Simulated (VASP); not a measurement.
# GW on C (Diamond), part 6 of 8

How does the gap of C (Diamond) change from the starting functional to GW? The cell has space group Fd-3m. The start is a cell from a database of measured crystal structures.

VASP 6.6.1, plane waves and PAW; the level of theory is named at each step.

So far, quasiparticle gap on the mesh (eV): step 3 (evGW0, evGW0 on PBE) 5.67; step 4 (evGW, evGW on PBE) 5.92. Also gap on the k-mesh (eV): step 2 (empty bands, functional PBE) 4.15.

### Step 5. QPGW0

This step: QPGW0 on PBE; plane waves and PAW (C_GW) (VASP 6.6.1).

Here the orbitals are updated too, by diagonalising a Hermitian self-energy in the bands up to NBANDSGW.

INCAR

```
SYSTEM = C
PREC = Accurate
ENCUT = 440
ISMEAR = 0
SIGMA = 0.01
LREAL = .FALSE.
GGA = PE
NBANDS = 80
ALGO = QPGW0
NELMGW = 4
ENCUTGW = 200
NOMEGA = 64
PRECFOCK = Fast
NBANDSGW = 24
LWAVE = .FALSE.
LCHARG = .FALSE.
```

POSCAR

```
C
1.0
    0.0000000000      1.7833700000      1.7833700000
    1.7833700000      0.0000000000      1.7833700000
    1.7833700000      1.7833700000      0.0000000000
C
2
Direct
    0.7500000000      0.7500000000      0.7500000000
    0.5000000000      0.5000000000      0.5000000000
```

KPOINTS

```
Automatic mesh
0
Gamma
6 6 6
0 0 0
```

The projector-augmented-wave data sets are C_GW (PBE family, release 64).

Launch:

```bash
mpirun -np 8 vasp_std
```

The log of the run:

```text
[banner, memory and clock lines left out]
running    8 mpi-ranks, on    1 nodes
 distrk:  each k-point on    8 cores,    1 groups
 distr:  one band on    1 cores,    8 groups

 POSCAR found type information on POSCAR C
 POSCAR found :  1 types and       2 ions
 [... a notice as in an earlier step ...]

 [... a notice as in an earlier step ...]

 LDA part: xc-table for (Slater+PW92), standard interpolation
 found WAVECAR, reading the header
 POSCAR, INCAR and KPOINTS ok, starting setup
 FFT: planning ... GRIDC
 FFT: planning ... GRID_SOFT
 FFT: planning ... GRID
 reading WAVECAR
 the WAVECAR file was read successfully
 initial charge from wavefunction
 available memory per node:     87.10 GB, setting MAXMEM to     89186

 The Fermi energy was updated, please check that it is located mid-gap
 values below the HOMO (VB) or above the LUMO (CB) will cause erroneous energies
 E-fermi :  11.8419

 calculate exact exchange contribution
 the WAVEDER file was read successfully
energies w=
    0.000    0.000    0.862    0.000    1.722    0.000    2.578    0.000
    3.429    0.000    4.272    0.000    5.106    0.000    5.932    0.000
    6.746    0.000    7.550    0.000    8.343    0.000    9.124    0.000
    9.896    0.000   10.656    0.000   11.407    0.000   12.149    0.000
   12.884    0.000   13.612    0.000   14.334    0.000   15.053    0.000
   15.768    0.000   16.483    0.000   17.198    0.000   17.915    0.000
   18.636    0.000   19.363    0.000   20.097    0.000   20.841    0.000
   21.598    0.000   22.369    0.000   23.157    0.000   23.965    0.000
   24.797    0.000   25.656    0.000   26.546    0.000   27.471    0.000
   28.436    0.000   29.447    0.000   30.511    0.000   31.633    0.000
   32.826    0.000   34.096    0.000   35.456    0.000   36.919    0.000
   38.503    0.000   40.227    0.000   42.115    0.000   44.195    0.000
   46.504    0.000   49.087    0.000   52.000    0.000   55.317    0.000
   59.131    0.000   63.570    0.000   68.804    0.000   75.070    0.000
   82.709    0.000   92.226    0.000  104.404    0.000  120.525    0.000
  142.848    0.000  175.745    0.000  228.946    0.000  329.367    0.000
 responsefunction array rank=      80
 LDA part: xc-table for (Slater+PW92), standard interpolation

 min. memory requirement per mpi rank    105.9 MB, per node    847.2 MB

 allocating   8 responsefunctions rank=    80
 shmem allocating  64 responsefunctions rank=    80
 response function shared by NCSHMEM nodes    1
 Doing            8  frequencies on each core in blocks of           64
NQ=   1    0.0000    0.0000    0.0000,
|.........|.........|.........|.........|.........|.........|.........|.........
 performed        192000 updates of chi_q(r,r)
[... 29 lines left out ...]
NQ=   9   -0.1667    0.1667    0.0000,
|.........|.........|.........|.........|.........|.........|.........|.........
 performed       4925000 updates of chi_q(r,r)
 total number of BLAS operations        197.64 Gflops
NQ=  10    0.3333    0.3333    0.0000,
|.........|.........|.........|.........|.........|.........|.........|.........
 performed       5378000 updates of chi_q(r,r)
 total number of BLAS operations        218.61 Gflops
NQ=  11    0.5000    0.3333    0.0000,
|.........|.........|.........|.........|.........|.........|.........|.........
 performed       6162000 updates of chi_q(r,r)
 total number of BLAS operations        254.85 Gflops
NQ=  12   -0.3333    0.3333    0.0000,
|.........|.........|.........|.........|.........|.........|.........|.........
 performed       6823000 updates of chi_q(r,r)
 total number of BLAS operations        283.04 Gflops
NQ=  13    0.5000    0.5000    0.0000,
|.........|.........|.........|.........|.........|.........|.........|.........
 performed       7130000 updates of chi_q(r,r)
 total number of BLAS operations        293.13 Gflops
NQ=  14    0.5000    0.3333    0.1667,
|.........|.........|.........|.........|.........|.........|.........|.........
 performed       8029000 updates of chi_q(r,r)
 total number of BLAS operations        334.69 Gflops
NQ=  15   -0.3333    0.3333    0.1667,
|.........|.........|.........|.........|.........|.........|.........|.........
 performed       8866000 updates of chi_q(r,r)
 total number of BLAS operations        369.43 Gflops
NQ=  16   -0.3333    0.5000    0.1667,
|.........|.........|.........|.........|.........|.........|.........|.........
 performed       9531000 updates of chi_q(r,r)
 total number of BLAS operations        397.02 Gflops
 resolving degeneracies of screened two electron integrals

 calculate QP shifts <psi_nk| G(iteration)W_0 |psi_nk>: iteration 1

 QP shifts <psi_nk| G(iteration)W_0 |psi_nk>: iteration 1
 NQ=           1  operations          48
 NQ=           2  operations           6
 NQ=           3  operations           6
 NQ=           4  operations          12
 NQ=           5  operations           8
 NQ=           6  operations           2
 NQ=           7  operations           2
 NQ=           8  operations           2
 NQ=           9  operations           4
 NQ=          10  operations           8
[...]
NQ=   4    0.5000    0.0000    0.0000,
|.........|.........|.........|.........|.........|.........|.........|.........
 performed       1459000 updates of chi_q(r,r)
 total number of BLAS operations         58.46 Gflops
NQ=   5    0.1667    0.1667    0.0000,
|.........|.........|.........|.........|.........|.........|.........|.........
 performed       1912000 updates of chi_q(r,r)
 total number of BLAS operations         73.33 Gflops
NQ=   6    0.3333    0.1667    0.0000,
|.........|.........|.........|.........|.........|.........|.........|.........
 performed       2696000 updates of chi_q(r,r)
 total number of BLAS operations        103.19 Gflops
NQ=   7    0.5000    0.1667    0.0000,
|.........|.........|.........|.........|.........|.........|.........|.........
 performed       3480000 updates of chi_q(r,r)
 total number of BLAS operations        137.55 Gflops
NQ=   8   -0.3333    0.1667    0.0000,
|.........|.........|.........|.........|.........|.........|.........|.........
 performed       4264000 updates of chi_q(r,r)
 total number of BLAS operations        170.97 Gflops
NQ=   9   -0.1667    0.1667    0.0000,
|.........|.........|.........|.........|.........|.........|.........|.........
 performed       4925000 updates of chi_q(r,r)
 total number of BLAS operations        197.64 Gflops
NQ=  10    0.3333    0.3333    0.0000,
|.........|.........|.........|.........|.........|.........|.........|.........
 performed       5378000 updates of chi_q(r,r)
 total number of BLAS operations        218.61 Gflops
NQ=  11    0.5000    0.3333    0.0000,
|.........|.........|.........|.........|.........|.........|.........|.........
 performed       6162000 updates of chi_q(r,r)
 total number of BLAS operations        254.85 Gflops
NQ=  12   -0.3333    0.3333    0.0000,
|.........|.........|.........|.........|.........|.........|.........|.........
 performed       6823000 updates of chi_q(r,r)
 total number of BLAS operations        283.04 Gflops
NQ=  13    0.5000    0.5000    0.0000,
|.........|.........|.........|.........|.........|.........|.........|.........
 performed       7130000 updates of chi_q(r,r)
 total number of BLAS operations        293.13 Gflops
NQ=  14    0.5000    0.3333    0.1667,
|.........|.........|.........|.........|.........|.........|.........|.........
 performed       8029000 updates of chi_q(r,r)
 total number of BLAS operations        334.69 Gflops
NQ=  15   -0.3333    0.3333    0.1667,
|.........|.........|.........|.........|.........|.........|.........|.........
 performed       8866000 updates of chi_q(r,r)
 total number of BLAS operations        369.43 Gflops
NQ=  16   -0.3333    0.5000    0.1667,
|.........|.........|.........|.........|.........|.........|.........|.........
 performed       9531000 updates of chi_q(r,r)
 total number of BLAS operations        397.02 Gflops
 resolving degeneracies of screened two electron integrals

 QP shifts <psi_nk| G(iteration)W_0 |psi_nk>: iteration 3
 NQ=           1  operations          48
 NQ=           2  operations           6
 NQ=           3  operations           6
 NQ=           4  operations          12
 NQ=           5  operations           8
 NQ=           6  operations           2
 NQ=           7  operations           2
 NQ=           8  operations           2
 NQ=           9  operations           4
 NQ=          10  operations           8
 NQ=          11  operations           2
 NQ=          12  operations           4
 NQ=          13  operations          16
 NQ=          14  operations           2
 NQ=          15  operations           2
 NQ=          16  operations           4
 allocating   8 responsefunctions rank=    80
 shmem allocating  64 responsefunctions rank=    80
 response function shared by NCSHMEM nodes    1
 Doing            8  frequencies on each core in blocks of           64
NQ=   1    0.0000    0.0000    0.0000,
|.........|.........|.........|.........|.........|.........|.........|.........
 performed        192000 updates of chi_q(r,r)
[... 3 lines left out ...]
 performed        645000 updates of chi_q(r,r)
 total number of BLAS operations         21.86 Gflops
NQ=   3    0.3333    0.0000    0.0000,
|.........|.........|.........|.........|.........|.........|.........|.........
 performed       1098000 updates of chi_q(r,r)
 total number of BLAS operations         41.74 Gflops
NQ=   4    0.5000    0.0000    0.0000,
|.........|.........|.........|.........|.........|.........|.........|.........
 performed       1459000 updates of chi_q(r,r)
 total number of BLAS operations         58.46 Gflops
NQ=   5    0.1667    0.1667    0.0000,
|.........|.........|.........|.........|.........|.........|.........|.........
 performed       1912000 updates of chi_q(r,r)
 total number of BLAS operations         73.33 Gflops
NQ=   6    0.3333    0.1667    0.0000,
|.........|.........|.........|.........|.........|.........|.........|.........
 performed       2696000 updates of chi_q(r,r)
 total number of BLAS operations        103.19 Gflops
NQ=   7    0.5000    0.1667    0.0000,
|.........|.........|.........|.........|.........|.........|.........|.........
 performed       3480000 updates of chi_q(r,r)
 total number of BLAS operations        137.55 Gflops
NQ=   8   -0.3333    0.1667    0.0000,
|.........|.........|.........|.........|.........|.........|.........|.........
 performed       4264000 updates of chi_q(r,r)
 total number of BLAS operations        170.97 Gflops
NQ=   9   -0.1667    0.1667    0.0000,
|.........|.........|.........|.........|.........|.........|.........|.........
 performed       4925000 updates of chi_q(r,r)
 total number of BLAS operations        197.64 Gflops
NQ=  10    0.3333    0.3333    0.0000,
|.........|.........|.........|.........|.........|.........|.........|.........
 performed       5378000 updates of chi_q(r,r)
 total number of BLAS operations        218.61 Gflops
NQ=  11    0.5000    0.3333    0.0000,
|.........|.........|.........|.........|.........|.........|.........|.........
 performed       6162000 updates of chi_q(r,r)
 total number of BLAS operations        254.85 Gflops
NQ=  12   -0.3333    0.3333    0.0000,
|.........|.........|.........|.........|.........|.........|.........|.........
 performed       6823000 updates of chi_q(r,r)
 total number of BLAS operations        283.04 Gflops
NQ=  13    0.5000    0.5000    0.0000,
|.........|.........|.........|.........|.........|.........|.........|.........
 performed       7130000 updates of chi_q(r,r)
 total number of BLAS operations        293.13 Gflops
NQ=  14    0.5000    0.3333    0.1667,
|.........|.........|.........|.........|.........|.........|.........|.........
 performed       8029000 updates of chi_q(r,r)
 total number of BLAS operations        334.69 Gflops
NQ=  15   -0.3333    0.3333    0.1667,
|.........|.........|.........|.........|.........|.........|.........|.........
 performed       8866000 updates of chi_q(r,r)
 total number of BLAS operations        369.43 Gflops
NQ=  16   -0.3333    0.5000    0.1667,
|.........|.........|.........|.........|.........|.........|.........|.........
 performed       9531000 updates of chi_q(r,r)
 total number of BLAS operations        397.02 Gflops
 resolving degeneracies of screened two electron integrals

 QP shifts <psi_nk| G(iteration)W_0 |psi_nk>: iteration 4
 NQ=           1  operations          48
 NQ=           2  operations           6
 NQ=           3  operations           6
 NQ=           4  operations          12
 NQ=           5  operations           8
 NQ=           6  operations           2
 NQ=           7  operations           2
 NQ=           8  operations           2
 NQ=           9  operations           4
 NQ=          10  operations           8
 NQ=          11  operations           2
 NQ=          12  operations           4
 NQ=          13  operations          16
 NQ=          14  operations           2
 NQ=          15  operations           2
 NQ=          16  operations           4
 entering main loop
```

It took 6.6 min on 8 MPI ranks of AMD EPYC 7R43, shared host; peak memory 1.2 GiB.

From OUTCAR (step 5):

```text
   NELECT =       8.0000    total number of electrons

 E-fermi :  11.8419

 k-point   7 :       0.5000    0.1667    0.0000
  band No.  KS-energies  QP-energies   sigma(KS)   V_xc(KS)     V^pw_x(r,r')   Z            occupation Imag(sigma)
      1      -5.9587      -7.4375     -17.4040     -15.4266     -24.2578       0.7478       2.0000       0.6375
      2      -2.2461      -3.5985     -16.7915     -15.0056     -22.0520       0.7573       2.0000       0.2693
      3       4.7809       3.6754     -17.3650     -15.9913     -20.3455       0.8048       2.0000       0.0830
      4       5.8061       4.8070     -17.3646     -16.1325     -20.0367       0.8109       2.0000       0.0729
      5      16.8642      17.6856     -13.3972     -14.3936      -7.9664       0.8244       0.0000      -0.0846
      6      20.4885      21.7093     -14.1404     -15.6611      -7.7583       0.8028       0.0000      -0.1170
      7      20.9891      22.0037     -14.6848     -15.9612      -8.1565       0.7949       0.0000      -0.1251
      8      24.0536      25.1066     -13.5458     -14.8900      -6.2403       0.7834       0.0000      -0.1964
    ...

 QP shifts <psi_nk| G(iteration)W_0 |psi_nk>: iteration 1
 k-point   1 :       0.0000    0.0000    0.0000
  band No. DFT-energies  QP-energies  QP-e(diag)   sigma(DFT)    Z            occupation
      1     -11.7098     -13.4158     -13.4029     -13.9413       0.7587       2.0000
      2       9.7647       8.9365       9.0404       8.8877       0.8259       2.0000
      3       9.7647       8.9365       9.0404       8.8877       0.8259       2.0000
      4       9.7647       8.9365       9.0404       8.8877       0.8259       2.0000
      5      15.3571      16.3606      16.3817      16.6014       0.8234       0.0000
      6      15.3571      16.3606      16.3817      16.6014       0.8234       0.0000
      7      15.3571      16.3606      16.3817      16.6014       0.8234       0.0000
      8      23.0835      23.9437      23.9611      24.2256       0.7684       0.0000
    ...

     24      84.0866      84.0866      84.0866      84.0866       1.0000       0.0000

     24      84.0956      84.0956      84.0956      84.0956       1.0000       0.0000

 QP shifts <psi_nk| G(iteration)W_0 |psi_nk>: iteration 2
 k-point   1 :       0.0000    0.0000    0.0000
  band No. DFT-energies  QP-energies  QP-e(diag)   sigma(DFT)    Z            occupation
      1     -13.4158     -13.8034     -13.7961     -13.9195       0.7549       2.0000
      2       8.9365       8.8598       8.9052       8.8988       0.8282       2.0000
      3       8.9365       8.8598       8.9052       8.8988       0.8282       2.0000
      4       8.9365       8.8598       8.9052       8.8988       0.8282       2.0000
      5      16.3606      16.3814      16.5333      16.5696       0.8263       0.0000
      6      16.3606      16.3814      16.5333      16.5696       0.8263       0.0000
      7      16.3606      16.3814      16.5333      16.5696       0.8263       0.0000
      8      23.9437      24.1175      24.1280      24.1826       0.7715       0.0000
    ...

 QP shifts <psi_nk| G(iteration)W_0 |psi_nk>: iteration 3
 k-point   1 :       0.0000    0.0000    0.0000
  band No. DFT-energies  QP-energies  QP-e(diag)   sigma(DFT)    Z            occupation
      1     -13.8034     -13.9087     -13.9029     -13.9362       0.7496       2.0000
      2       8.8598       8.7996       8.8418       8.8380       0.8293       2.0000
      3       8.8598       8.7996       8.8418       8.8380       0.8293       2.0000
      4       8.8598       8.7996       8.8418       8.8380       0.8293       2.0000
      5      16.3814      16.3322      16.5177      16.5463       0.8269       0.0000
      6      16.3814      16.3322      16.5177      16.5463       0.8269       0.0000
      7      16.3814      16.3322      16.5177      16.5463       0.8269       0.0000
      8      24.1175      24.0988      24.1061      24.1027       0.7714       0.0000
    ...

 QP shifts <psi_nk| G(iteration)W_0 |psi_nk>: iteration 4
 k-point   1 :       0.0000    0.0000    0.0000
  band No. DFT-energies  QP-energies  QP-e(diag)   sigma(DFT)    Z            occupation
      1     -13.9087     -13.9418     -13.9362     -13.9453       0.7492       2.0000
      2       8.7996       8.7531       8.7955       8.7946       0.8294       2.0000
      3       8.7996       8.7531       8.7955       8.7946       0.8294       2.0000
      4       8.7996       8.7531       8.7955       8.7946       0.8294       2.0000
      5      16.3322      16.3113      16.4890      16.5220       0.8264       0.0000
      6      16.3322      16.3113      16.4890      16.5220       0.8264       0.0000
      7      16.3322      16.3113      16.4890      16.5220       0.8264       0.0000
      8      24.0988      24.0575      24.0646      24.0544       0.7716       0.0000
    ...

[... 16 parts as in an earlier step ...]

[... 29 further parts left out ...]
```

This step gave:

* quasiparticle gap on the mesh: 5.734 eV
* smallest direct quasiparticle gap on the mesh: 7.558 eV

QP gap by iteration, by row:

```
iteration  gap (eV)  direct gap (eV)
        1     5.535            7.424
        2     5.649            7.522
        3     5.696            7.533
        4     5.734            7.558
```

GW takes the gap from 4.154 to 5.734 eV. That is +61 meV against evGW0 on PBE. The last pass still moved it by +38 meV. The value holds for 80 bands, ENCUTGW = 200 eV and this mesh, and isn't shown to be converged in them.

### Going back to the frequency grid

The main run discussed here is from an earlier part, so its input isn't shown above.

VASP gave no warning about it, but the frequency grid of the run of evGW0 on PBE for C with 80 bands and a gap of 5.673 eV is coarse. NOMEGA = 64 has to cover frequencies up to 329 eV, and near 10 eV its points are 0.76 eV apart. Unless CSHIFT is set, fewer frequencies also mean a wider broadening of the response, and a wide broadening shifts the quasiparticle levels.

The cure is more frequencies, with the end of the grid's dense part (OMEGAMAX) set by hand. CSHIFT is fixed as well, or the broadening would change with every grid. After a fresh ground state and empty bands, the GW step runs with these changes:

```diff
-NOMEGA = 64
+NOMEGA = 384
+MAXMEM = 1400
+OMEGAMAX = 30
+CSHIFT = 0.2
```

MAXMEM only caps each rank's memory. One finer run alone wouldn't show convergence, so it is part of a series:

| run | NOMEGA | OMEGAMAX (eV) | CSHIFT (eV) | spacing near 10 eV (eV) | gap (eV) | wall time |
| --- | --- | --- | --- | --- | --- | --- |
| first run | 64 | default | default | 0.76 | 5.673 | 99 s |
| the same again | 64 | default | default | 0.76 | 5.673 | 1.7 min |
| test | 192 | 30 | 0.4 | 0.30 | 5.670 | 1.8 min |
| test | 192 | 30 | 0.2 | 0.30 | 5.661 | 1.7 min |
| rerun | 384 | 30 | 0.2 | 0.15 | 5.662 | 2 min |

Doubling the grid from 192 to 384 points moves the gap by 1 meV. Halving the broadening from 0.4 to 0.2 eV moves it by 10 meV. That leaves about 0.02 eV of doubt from the frequency integration. Differences are taken before rounding. The first run was on 8 MPI ranks of AMD EPYC 7R43 (Zen 3), shared host. The new runs used another build of VASP 6.6.1, on 8 MPI ranks of AMD EPYC (Zen 3) in a virtual machine, shared host.

Each of these GW runs was repeated in this way:

| run | first gap (eV) | rerun (eV) | change (eV) | direct gap (eV) | NOMEGA | last doubling (eV) | wall time, on various hosts |
| --- | --- | --- | --- | --- | --- | --- | --- |
| evGW0 on PBE | 5.673 | 5.662 | -0.011 | 7.555 → 7.543 | 64 → 384 | +0.001 | 99 s (8 ranks) → 2 min (8 ranks) |
| evGW on PBE | 5.918 | 5.915 | -0.003 | 7.817 → 7.814 | 64 → 384 | -0.002 | 1.7 min (8 ranks) → 2.3 min (8 ranks) |
| QPGW0 on PBE (step 5) | 5.734 | 5.606 | -0.128 | 7.558 → 7.283 | 64 → 768 | -0.015 | 6.6 min (8 ranks) → 6.5 min (8 ranks) |
| G0W0 on HSE06 | 5.916 | 5.910 | -0.007 | 7.815 → 7.810 | 64 → 384 | -0.002 | 30 s (8 ranks) → 32 s (8 ranks) |

The gaps move by -0.128 to -0.003 eV. The reruns' values replace the first ones, but for the doubts below. Anything else that rests on VASP's first quasiparticle levels still carries the first grid's error. Convergence in the bands, the response cutoff and the k mesh is a separate matter, which this test doesn't settle.

- QPGW0 on PBE (step 5). Iterated levels are sensitive to grid and broadening: over the finer runs of its series the gap ranges from 5.61 to 5.77 eV and the direct gap from 7.08 to 7.53 eV, so the rerun's is at least that uncertain. The last of its 4 passes still moves the gap by 0.04 eV, so it hasn't reached self-consistency.

(Part 6 of 8 ends here.)

[Lines on the potential files, build, host, timing and source positions are cut from VASP's logs without a mark.]

[Logs are printed without paths, hosts, clocks, repeated set-up lines and the standing remarks that a program may print on its own settings, such as how far it seeks lower states.]

[Hosts, paths, dates, database ids (printed as entryN), source tags and the programs' standing remarks are cut or masked in the printed files.]

[Pressures printed for these runs are not shown converged in the cutoff: they can be off by several GPa and have the wrong sign.]
